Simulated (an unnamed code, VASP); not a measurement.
MgO2: VASP beside the unnamed code

```xyz
12
Lattice="4.8408 0.0000 0.0000 0.0000 4.8408 0.0000 0.0000 0.0000 4.8408" Properties=species:S:1:pos:R:3 pbc="T T T"
Mg    0.0000    2.4204    2.4204
Mg    2.4204    2.4204    0.0000
Mg    2.4204    0.0000    2.4204
Mg    0.0000    0.0000    0.0000
O     1.9926    0.4278    4.4131
O     0.4278    4.4131    1.9926
O     4.4131    1.9926    0.4278
O     2.8482    2.8482    2.8482
O     1.9926    1.9926    1.9926
O     0.4278    2.8482    4.4131
O     4.4131    0.4278    2.8482
O     2.8482    4.4131    0.4278
```

Alike in both runs: functional PBEsol; k mesh 6 × 6 × 6; occupations gaussian, width 0.02 eV; no spin polarisation.

The unnamed code relaxed the structure, and its values are those at the end. VASP's run is a single point on that final structure, the one shown.

|  | VASP | unnamed code |
| --- | --- | --- |
| version | VASP 6.6.1 | unnamed code |
| potentials or method | VASP PAW PBE potentials, release 64 (Mg_sv, O), cutoff 600 eV | scalar-relativistic, plane waves, PAW |
| valence electrons in the cell | 88 | 88 |

The unnamed code gave:

* gap on the k mesh at the Fermi level (eV): 3.97
* least direct gap on the mesh (eV): 4.10
* rms of the force components (eV/Å): 0.000

Task: Estimate VASP's values.

Result: gap on the k mesh at the Fermi level (eV): 3.95; least direct gap on the mesh (eV): 4.07; rms of the force components (eV/Å): 0.073.

VASP's potentials were made for PBE, not for PBEsol.

Noted on VASP's run: the cutoff is short for stress, so the pressure is rough.

A closer look at the VASP input:

There is a fault in the input of the VASP run above. ENCUT = 600 eV leaves little margin over the default cutoff (ENMAX) of the Mg_sv potential. An incomplete basis shows most in the stress, where it acts as a false pressure (Pulay stress), and so also in a relaxed cell. The usual choice for stresses is about 1.3 times the largest ENMAX.

The run was repeated with this line in the INCAR, all else as before:

```
ENCUT = 650
```

|  | first run | second run |
| --- | --- | --- |
| pressure (GPa) | 0.17 | -0.11 |
| gap on the k mesh (eV) | 3.95 | 3.95 |
| largest force on an atom (eV/Å) | 0.155 | 0.146 |

With the change the pressure falls by 0.28 GPa. As far as this setting goes, the second run's values are the better ones. The other settings and the input cell are as before, and weren't tested.

Both runs used VASP 6.6.1, the later one in a build with local bug fixes that don't change this comparison.

Launch commands:

- VASP: `mpirun -np 1 vasp_std > vasp.out`
- unnamed code (one of its runs): `dft run input.yaml --threads 4 --pin off --max-ram 12288MiB --backend cpu --events-out ev --progress --plain --runs-dir out`
